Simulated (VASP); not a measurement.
# Quasiparticle energies of LiH in VASP, part 3 of 5

Wanted: how far GW moves the Kohn-Sham levels of LiH. The cell is of the rock-salt type, one of the forms listed for this formula. The start is a cell from a database of measured crystal structures.

VASP 6.6.1, plane waves and PAW; the level of theory is named at each step.

So far, quasiparticle gap on the mesh (eV): step 4 (evGW0) 5.23.

The database entry behind the starting cell differs from later determinations by our own check (the deuteride, about 0.2 % short), so it need not match the best structure at ambient conditions.

### Step 5. evGW

This step: evGW on PBE; plane waves and PAW (Li_GW, H_GW) (VASP 6.6.1).

The levels are updated in both G and W; wider gaps weaken the screening and open the gap further.

Contents of INCAR:

```
SYSTEM = LiH
PREC = Accurate
ENCUT = 320
ISMEAR = 0
SIGMA = 0.01
LREAL = .FALSE.
GGA = PE
NBANDS = 112
ALGO = EVGW
NELMGW = 4
ENCUTGW = 200
NOMEGA = 64
PRECFOCK = Fast
NBANDSGW = 16
LWAVE = .FALSE.
LCHARG = .FALSE.
```

Contents of POSCAR:

```
LiH
1.0
    0.0000000000      2.0367500000      2.0367500000
    2.0367500000      0.0000000000      2.0367500000
    2.0367500000      2.0367500000      0.0000000000
Li H
1 1
Direct
    0.0000000000      0.0000000000      0.0000000000
    0.5000000000      0.5000000000      0.5000000000
```

Contents of KPOINTS:

```
Automatic mesh
0
Gamma
4 4 4
0 0 0
```

Potentials, in the order of the species: Li_GW and H_GW (PBE family, release 64).

The run is started by

```sh
mpirun -np 8 vasp_std
```

The program printed:

```text
[banner, memory and clock lines left out]
running    8 mpi-ranks, on    1 nodes
 distrk:  each k-point on    8 cores,    1 groups
 distr:  one band on    1 cores,    8 groups

 POSCAR found type information on POSCAR LiH
 POSCAR found :  2 types and       2 ions
 [... a notice as in an earlier step ...]

 [... a notice as in an earlier step ...]

 LDA part: xc-table for (Slater+PW92), standard interpolation
 found WAVECAR, reading the header
 POSCAR, INCAR and KPOINTS ok, starting setup
 FFT: planning ... GRIDC
 FFT: planning ... GRID_SOFT
 FFT: planning ... GRID
 reading WAVECAR
 the WAVECAR file was read successfully
 initial charge from wavefunction
 available memory per node:     89.85 GB, setting MAXMEM to     92011

 The Fermi energy was updated, please check that it is located mid-gap
 values below the HOMO (VB) or above the LUMO (CB) will cause erroneous energies
 E-fermi :  -1.2207

 calculate exact exchange contribution
 the WAVEDER file was read successfully
energies w=
    0.000    0.000    0.452    0.000    0.902    0.000    1.351    0.000
    1.796    0.000    2.238    0.000    2.675    0.000    3.107    0.000
    3.533    0.000    3.954    0.000    4.369    0.000    4.778    0.000
    5.181    0.000    5.579    0.000    5.972    0.000    6.360    0.000
    6.744    0.000    7.125    0.000    7.503    0.000    7.880    0.000
    8.255    0.000    8.629    0.000    9.004    0.000    9.380    0.000
    9.758    0.000   10.140    0.000   10.526    0.000   10.917    0.000
   11.315    0.000   11.721    0.000   12.137    0.000   12.564    0.000
   13.004    0.000   13.458    0.000   13.930    0.000   14.421    0.000
   14.934    0.000   15.473    0.000   16.041    0.000   16.641    0.000
   17.280    0.000   17.962    0.000   18.695    0.000   19.486    0.000
   20.344    0.000   21.281    0.000   22.310    0.000   23.450    0.000
   24.719    0.000   26.147    0.000   27.765    0.000   29.617    0.000
   31.763    0.000   34.278    0.000   37.270    0.000   40.891    0.000
   45.359    0.000   51.013    0.000   58.388    0.000   68.402    0.000
   82.758    0.000  105.017    0.000  144.083    0.000  230.257    0.000
 responsefunction array rank=     120
 LDA part: xc-table for (Slater+PW92), standard interpolation

 min. memory requirement per mpi rank     61.1 MB, per node    488.9 MB

 allocating   8 responsefunctions rank=   120
 shmem allocating  64 responsefunctions rank=   120
 response function shared by NCSHMEM nodes    1
 Doing            8  frequencies on each core in blocks of           64
NQ=   1    0.0000    0.0000    0.0000,
|.........|.........|.........|.........|.........|.........|.........|.........
 performed         42000 updates of chi_q(r,r)
 total number of BLAS operations          4.38 Gflops
NQ=   2    0.2500    0.0000    0.0000,
|.........|.........|.........|.........|.........|.........|.........|.........
 performed        213000 updates of chi_q(r,r)
 total number of BLAS operations         20.13 Gflops
NQ=   3    0.5000    0.0000    0.0000,
|.........|.........|.........|.........|.........|.........|.........|.........
 performed        320000 updates of chi_q(r,r)
 total number of BLAS operations         30.15 Gflops
NQ=   4    0.2500    0.2500    0.0000,
|.........|.........|.........|.........|.........|.........|.........|.........
 performed        466000 updates of chi_q(r,r)
 total number of BLAS operations         42.13 Gflops
NQ=   5    0.5000    0.2500    0.0000,
|.........|.........|.........|.........|.........|.........|.........|.........
 performed        695000 updates of chi_q(r,r)
 total number of BLAS operations         63.52 Gflops
NQ=   6   -0.2500    0.2500    0.0000,
|.........|.........|.........|.........|.........|.........|.........|.........
 performed        888000 updates of chi_q(r,r)
 total number of BLAS operations         81.23 Gflops
NQ=   7    0.5000    0.5000    0.0000,
|.........|.........|.........|.........|.........|.........|.........|.........
 performed        981000 updates of chi_q(r,r)
 total number of BLAS operations         91.25 Gflops
NQ=   8   -0.2500    0.5000    0.2500,
|.........|.........|.........|.........|.........|.........|.........|.........
 performed       1131000 updates of chi_q(r,r)
 total number of BLAS operations        105.29 Gflops
 resolving degeneracies of screened two electron integrals

 calculate QP shifts <psi_nk| G(iteration)W_0 |psi_nk>: iteration 1
 allocating   8 responsefunctions rank=   120
 shmem allocating  64 responsefunctions rank=   120
 response function shared by NCSHMEM nodes    1
 Doing            8  frequencies on each core in blocks of           64
NQ=   1    0.0000    0.0000    0.0000,
|.........|.........|.........|.........|.........|.........|.........|.........
 performed         42000 updates of chi_q(r,r)
 total number of BLAS operations          4.38 Gflops
NQ=   2    0.2500    0.0000    0.0000,
|.........|.........|.........|.........|.........|.........|.........|.........
 performed        213000 updates of chi_q(r,r)
 total number of BLAS operations         20.13 Gflops
NQ=   3    0.5000    0.0000    0.0000,
|.........|.........|.........|.........|.........|.........|.........|.........
 performed        320000 updates of chi_q(r,r)
 total number of BLAS operations         30.15 Gflops
NQ=   4    0.2500    0.2500    0.0000,
|.........|.........|.........|.........|.........|.........|.........|.........
 performed        466000 updates of chi_q(r,r)
 total number of BLAS operations         42.13 Gflops
NQ=   5    0.5000    0.2500    0.0000,
|.........|.........|.........|.........|.........|.........|.........|.........
 performed        695000 updates of chi_q(r,r)
 total number of BLAS operations         63.52 Gflops
NQ=   6   -0.2500    0.2500    0.0000,
|.........|.........|.........|.........|.........|.........|.........|.........
 performed        888000 updates of chi_q(r,r)
 total number of BLAS operations         81.23 Gflops
NQ=   7    0.5000    0.5000    0.0000,
|.........|.........|.........|.........|.........|.........|.........|.........
 performed        981000 updates of chi_q(r,r)
 total number of BLAS operations         91.25 Gflops
NQ=   8   -0.2500    0.5000    0.2500,
|.........|.........|.........|.........|.........|.........|.........|.........
 performed       1131000 updates of chi_q(r,r)
 total number of BLAS operations        105.29 Gflops
 resolving degeneracies of screened two electron integrals

 calculate QP shifts <psi_nk| G(iteration)W_0 |psi_nk>: iteration 2
 allocating   8 responsefunctions rank=   120
 shmem allocating  64 responsefunctions rank=   120
 response function shared by NCSHMEM nodes    1
 Doing            8  frequencies on each core in blocks of           64
NQ=   1    0.0000    0.0000    0.0000,
|.........|.........|.........|.........|.........|.........|.........|.........
 performed         42000 updates of chi_q(r,r)
 total number of BLAS operations          4.38 Gflops
NQ=   2    0.2500    0.0000    0.0000,
|.........|.........|.........|.........|.........|.........|.........|.........
 performed        213000 updates of chi_q(r,r)
 total number of BLAS operations         20.13 Gflops
NQ=   3    0.5000    0.0000    0.0000,
|.........|.........|.........|.........|.........|.........|.........|.........
 performed        320000 updates of chi_q(r,r)
 total number of BLAS operations         30.15 Gflops
NQ=   4    0.2500    0.2500    0.0000,
|.........|.........|.........|.........|.........|.........|.........|.........
 performed        466000 updates of chi_q(r,r)
 total number of BLAS operations         42.13 Gflops
NQ=   5    0.5000    0.2500    0.0000,
|.........|.........|.........|.........|.........|.........|.........|.........
 performed        695000 updates of chi_q(r,r)
 total number of BLAS operations         63.52 Gflops
NQ=   6   -0.2500    0.2500    0.0000,
|.........|.........|.........|.........|.........|.........|.........|.........
 performed        888000 updates of chi_q(r,r)
 total number of BLAS operations         81.23 Gflops
NQ=   7    0.5000    0.5000    0.0000,
|.........|.........|.........|.........|.........|.........|.........|.........
 performed        981000 updates of chi_q(r,r)
 total number of BLAS operations         91.25 Gflops
NQ=   8   -0.2500    0.5000    0.2500,
|.........|.........|.........|.........|.........|.........|.........|.........
 performed       1131000 updates of chi_q(r,r)
 total number of BLAS operations        105.29 Gflops
 resolving degeneracies of screened two electron integrals

 calculate QP shifts <psi_nk| G(iteration)W_0 |psi_nk>: iteration 3
 allocating   8 responsefunctions rank=   120
 shmem allocating  64 responsefunctions rank=   120
 response function shared by NCSHMEM nodes    1
 Doing            8  frequencies on each core in blocks of           64
NQ=   1    0.0000    0.0000    0.0000,
|.........|.........|.........|.........|.........|.........|.........|.........
 performed         42000 updates of chi_q(r,r)
 total number of BLAS operations          4.38 Gflops
NQ=   2    0.2500    0.0000    0.0000,
|.........|.........|.........|.........|.........|.........|.........|.........
 performed        213000 updates of chi_q(r,r)
 total number of BLAS operations         20.13 Gflops
NQ=   3    0.5000    0.0000    0.0000,
|.........|.........|.........|.........|.........|.........|.........|.........
 performed        320000 updates of chi_q(r,r)
 total number of BLAS operations         30.15 Gflops
NQ=   4    0.2500    0.2500    0.0000,
|.........|.........|.........|.........|.........|.........|.........|.........
 performed        466000 updates of chi_q(r,r)
 total number of BLAS operations         42.13 Gflops
NQ=   5    0.5000    0.2500    0.0000,
|.........|.........|.........|.........|.........|.........|.........|.........
 performed        695000 updates of chi_q(r,r)
 total number of BLAS operations         63.52 Gflops
NQ=   6   -0.2500    0.2500    0.0000,
|.........|.........|.........|.........|.........|.........|.........|.........
 performed        888000 updates of chi_q(r,r)
 total number of BLAS operations         81.23 Gflops
NQ=   7    0.5000    0.5000    0.0000,
|.........|.........|.........|.........|.........|.........|.........|.........
 performed        981000 updates of chi_q(r,r)
 total number of BLAS operations         91.25 Gflops
NQ=   8   -0.2500    0.5000    0.2500,
|.........|.........|.........|.........|.........|.........|.........|.........
 performed       1131000 updates of chi_q(r,r)
 total number of BLAS operations        105.29 Gflops
 resolving degeneracies of screened two electron integrals

 calculate QP shifts <psi_nk| G(iteration)W_0 |psi_nk>: iteration 4
 entering main loop
```

Wall time 29 s (8 MPI ranks of AMD EPYC 7R43, shared host); peak memory 0.84 GiB.

Parts of OUTCAR (step 5):

```text
   NELECT =       2.0000    total number of electrons

 E-fermi :  -1.2207

 QP shifts <psi_nk| G(iteration)W_0 |psi_nk>: iteration 2
 k-point   1 :       0.0000    0.0000    0.0000
  band No. old QP-enery  QP-energies   sigma(KS)   T+V_ion+V_H  V^pw_x(r,r')   Z            occupation Imag(sigma)
      1      -9.4299     -10.2671     -11.7671       1.1992     -14.9684       0.7357       2.0000       0.0779
      2      13.3104      13.6524     -10.0997      23.9381      -4.1245       0.6476       0.0000      -0.4209
      3      15.5169      16.0938      -6.2232      22.4986      -1.3476       0.7606       0.0000      -0.3236
      4      15.5169      16.0938      -6.2232      22.4986      -1.3476       0.7606       0.0000      -0.3236
      5      15.5169      16.0938      -6.2232      22.4986      -1.3476       0.7606       0.0000      -0.3236
    ...

 k-point   2 :       0.2500    0.0000    0.0000
  band No. old QP-enery  QP-energies   sigma(KS)   T+V_ion+V_H  V^pw_x(r,r')   Z            occupation Imag(sigma)
      1      -8.3534      -9.0759     -11.7497       2.4151     -14.5197       0.7363       2.0000       0.0619
      2       7.2307       7.6145      -7.1691      14.9003      -2.8584       0.7668       0.0000      -0.1027
      3      12.3288      12.8513      -8.5504      21.5612      -3.1146       0.7663       0.0000      -0.4058
      4      14.1334      14.6350      -6.2220      21.0309      -1.2938       0.7426       0.0000      -0.3251
      5      14.1334      14.6350      -6.2220      21.0309      -1.2938       0.7426       0.0000      -0.3251
    ...

 QP shifts <psi_nk| G(iteration)W_0 |psi_nk>: iteration 3
 k-point   1 :       0.0000    0.0000    0.0000
  band No. old QP-enery  QP-energies   sigma(KS)   T+V_ion+V_H  V^pw_x(r,r')   Z            occupation Imag(sigma)
      1     -10.2671     -10.5781     -11.8747       1.1992     -14.9684       0.7616       2.0000       0.0657
      2      13.6524      13.9583      -9.8896      23.9381      -4.1245       0.7723       0.0000      -0.3760
      3      16.0938      16.2911      -6.1514      22.4986      -1.3476       0.7785       0.0000      -0.3041
      4      16.0938      16.2911      -6.1514      22.4986      -1.3476       0.7785       0.0000      -0.3041
      5      16.0938      16.2911      -6.1514      22.4986      -1.3476       0.7785       0.0000      -0.3041
    ...

 QP shifts <psi_nk| G(iteration)W_0 |psi_nk>: iteration 4
 k-point   1 :       0.0000    0.0000    0.0000
  band No. old QP-enery  QP-energies   sigma(KS)   T+V_ion+V_H  V^pw_x(r,r')   Z            occupation Imag(sigma)
      1     -10.5781     -10.6718     -11.9028       1.1992     -14.9684       0.7468       2.0000       0.0735
      2      13.9583      14.0904      -9.7962      23.9381      -4.1245       0.7194       0.0000      -0.2950
      3      16.2911      16.3971      -6.0737      22.4986      -1.3476       0.7921       0.0000      -0.3050
      4      16.2911      16.3971      -6.0737      22.4986      -1.3476       0.7921       0.0000      -0.3050
      5      16.2911      16.3971      -6.0737      22.4986      -1.3476       0.7921       0.0000      -0.3050
    ...

[... 16 parts as in an earlier step ...]

[... 22 further parts left out ...]
```

This step gave:

| Property | Result |
| --- | --- |
| quasiparticle gap on the mesh | 5.878 eV |
| smallest direct quasiparticle gap on the mesh | 5.878 eV |

QP gap by iteration, by row:

| iteration | gap (eV) | direct gap (eV) |
| --- | --- | --- |
| 1 | 4.818 | 4.818 |
| 2 | 5.518 | 5.518 |
| 3 | 5.785 | 5.785 |
| 4 | 5.878 | 5.878 |

GW takes the gap from 2.978 to 5.878 eV. That is +652 meV against evGW0 on PBE. The last pass still moved it by +93 meV. The value holds for 112 bands, ENCUTGW = 200 eV and this mesh, and isn't shown to be converged in them.

### A fault in the set-up: too few frequencies

The main run discussed here is from an earlier part, so its input isn't shown above.

The frequency grid of the run of evGW0 on PBE for LiH with 112 bands and a gap of 5.226 eV drew no warning, which doesn't mean that it is fine enough. The input set NOMEGA = 64 and nothing else about the grid, which reaches 230 eV with a spacing of 0.38 eV near 10 eV. A coarse grid also brings a wide broadening, because the default CSHIFT goes as OMEGAMAX/NOMEGA, and that shifts the quasiparticle levels.

The cure is more frequencies, with the end of the grid's dense part (OMEGAMAX) set by hand. CSHIFT is fixed as well, or the broadening would change with every grid. After a fresh ground state and empty bands, the GW step runs with these changes:

```diff
-NOMEGA = 64
+NOMEGA = 768
+MAXMEM = 1400
+OMEGAMAX = 30
+CSHIFT = 0.4
```

MAXMEM only caps each rank's memory. Started by `mpirun -np 8 vasp_std`, it gives these band edges in OUTCAR:

```text
 k-point   7 :       0.5000    0.5000    0.0000
  band No. old QP-enery  QP-energies   sigma(KS)   T+V_ion+V_H  V^pw_x(r,r')   Z            occupation Imag(sigma)
    ...
      1      -4.3819      -4.3953     -12.8277       8.4276     -14.6840       0.7388       2.0000       0.0961
      2       0.8734       0.8762      -6.6716       7.5487      -3.1194       0.7754       0.0000      -0.1078
```

The series that tests it:

| run | NOMEGA | OMEGAMAX (eV) | CSHIFT (eV) | spacing near 10 eV (eV) | gap (eV) | wall time |
| --- | --- | --- | --- | --- | --- | --- |
| first run | 64 | default | default | 0.38 | 5.226 | 28 s |
| the same again | 64 | default | default | 0.38 | 5.226 | 26 s |
| test | 384 | 30 | 0.8 | 0.15 | 5.364 | 66 s |
| test | 384 | 30 | 0.4 | 0.15 | 5.271 | 67 s |
| rerun | 768 | 30 | 0.4 | 0.07 | 5.271 | 2.2 min |
| test | 768 | 30 | 0.2 | 0.07 | failed | 40 s |

Doubling the grid from 384 to 768 points moves the gap by 1 meV. Halving the broadening from 0.8 to 0.4 eV moves it by 93 meV. With still less broadening the iteration breaks down. Differences are taken before rounding. The first run was on 8 MPI ranks of AMD EPYC 7R43 (Zen 3), shared host. The new runs used another build of VASP 6.6.1, on 8 MPI ranks of AMD EPYC (Zen 4) in a virtual machine, shared host.

Each of these GW runs was repeated in this way:

| run | first gap (eV) | rerun (eV) | change (eV) | NOMEGA | last doubling (eV) | wall time, on various hosts |
| --- | --- | --- | --- | --- | --- | --- |
| evGW0 on PBE | 5.226 | 5.271 | +0.045 | 64 → 768 | +0.001 | 28 s (8 ranks) → 2.2 min (8 ranks) |
| evGW on PBE (step 5) | 5.878 | 5.849 | -0.029 | 64 → 768 | -0.002 | 29 s (8 ranks) → 2.1 min (8 ranks) |

The gaps move by -0.029 to +0.045 eV. Any other number above that rests on the quasiparticle levels is still that of the coarse grid. Convergence in the bands, the response cutoff and the k mesh is a separate matter, which this test doesn't settle.

- EvGW0 on PBE. Iterated levels are sensitive to grid and broadening: over the finer runs of its series the gap ranges from 5.27 to 5.36 eV, so the rerun's is at least that uncertain.
- EvGW on PBE (step 5). Iterated levels are sensitive to grid and broadening: over the finer runs of its series the gap ranges from 5.85 to 5.90 eV, so the rerun's is at least that uncertain. The last of its 4 passes still moves the gap by 0.08 eV, so it hasn't reached self-consistency.

(Continued in part 4 of 5.)

[Lines on the potential files, build, host, timing and source positions are cut from VASP's logs without a mark.]

[Logs are printed without paths, hosts, clocks, repeated set-up lines and the standing remarks that a program may print on its own settings, such as how far it seeks lower states.]

[Hosts, paths, dates, database ids (printed as entryN), source tags and the programs' standing remarks are cut or masked in the printed files.]

[Pressures printed for these runs are not shown converged in the cutoff: they can be off by several GPa and have the wrong sign.]

[In band tables of VASP the shares of atoms and orbitals are scaled to a sum of 1 inside the atoms' spheres.]
